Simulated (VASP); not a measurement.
**SbW2 in VASP: the effect of target pressure**

The system is SbW2.

```xyz
3
Lattice="0.0000 3.1330 3.1330 3.1330 0.0000 3.1330 3.1330 3.1330 0.0000" Properties=species:S:1:pos:R:3 pbc="T T T"
Sb    3.1330    3.1330    3.1330
W     1.5665    1.5665    1.5665
W     4.6995    4.6995    4.6995
```

The cell was built by a generator and needn't be a form met in nature.

Alike in all runs:

| Item | Value |
| --- | --- |
| Program | VASP 6.6.1 |
| Task | relaxation of cell and atoms |
| Functional | PBE |
| Potentials or basis | VASP PAW PBE potentials, release 64 (Sb, W_sv) |
| Cutoff | 600 eV |
| k mesh | 7 × 7 × 7 |
| Occupations | fermi-dirac, width 0.05 eV |
| Spin | no spin polarisation |

Each run relaxes the cell or the atoms first.

| target pressure | target pressure | relaxed volume (Å³/atom) |
| --- | --- | --- |
| 0 GPa | - | 20.53 |
| 2 GPa | 2 GPa | 20.30 |
| 5 GPa | 5 GPa | 19.99 |
| 10 GPa | 10 GPa | 19.50 |
| 20 GPa | 20 GPa | ? |
| 30 GPa | 30 GPa | 18.01 |

Q: What does the run with target pressure 20 GPa give?

A: Relaxed volume 18.68 Å³/atom.

Worked out: In Murnaghan's law V^(-B') rises as a straight line in P. The other rows fit best with B' = 3.8, V0 = 20.53 Å³/atom and B0 = 177 GPa, which gives 18.69 Å³/atom at 20 GPa, against the run's 18.68.

Caveats: the cell is relaxed towards a set pressure, so the enthalpy falls and the energy may rise (some runs).

Cost: 6 timed runs behind this (PBE cell relaxation; inputs of 3 atoms) needed 38 to 78 s of wall time each (median 53 s), on one MPI rank of Intel Xeon 6975P-C (Granite Rapids). Launch command: `mpirun -np 1 vasp_std > vasp.out`. The hosts were shared, so the times are rough.

A closer look at the VASP input:

There is a warning in the output of the VASP runs behind these results:

```
Your highest band is occupied at some k-points! Unless you are
performing a calculation for an insulator or semiconductor, without
unoccupied bands, you have included TOO FEW BANDS!! Please increase
the parameter NBANDS in file INCAR to ensure that the highest band
is unoccupied at all k-points. It is always recommended to include
a few unoccupied bands to accelerate the convergence of
molecular-dynamics runs (even for insulators or semiconductors),
since the presence of unoccupied bands improves wavefunction
prediction and helps to suppress 'band-crossings'.
```

With so few bands the highest one wasn't always empty. A run without an empty band can't tell whether further states should be occupied, and if they should, its results are off.

The runs in the next table were repeated with the change shown and all else as before. The warning no longer appears.

| run | change | quantity | first run | second run |
| --- | --- | --- | --- | --- |
| SbW2, PBE, 7×7×7 mesh, PSTRESS 100 | NBANDS default → 28 | relaxed volume per atom (Å³) | 19.50 | 19.50 |
| SbW2, PBE, 7×7×7 mesh, PSTRESS 200 | NBANDS default → 28 | relaxed volume per atom (Å³) | 18.68 | 18.68 |
| SbW2, PBE, 7×7×7 mesh, PSTRESS 300 | NBANDS default → 28 | relaxed volume per atom (Å³) | 18.01 | 18.01 |
| SbW2, PBE, 7×7×7 mesh, PSTRESS 50 | NBANDS default → 28 | relaxed volume per atom (Å³) | 19.99 | 19.99 |
| SbW2, PBE, 7×7×7 mesh, PSTRESS 20 | NBANDS default → 28 | relaxed volume per atom (Å³) | 20.30 | 20.30 |
| SbW2, PBE, 7×7×7 mesh, PSTRESS 0 | NBANDS default → 28 | relaxed volume per atom (Å³) | 20.53 | 20.53 |

The values in the table hardly move, which could only be known by checking.

All runs used VASP 6.6.1, the later ones in a build with local bug fixes. The second runs took 49 s to 107 s each on one core of an Intel Xeon, on a shared host.
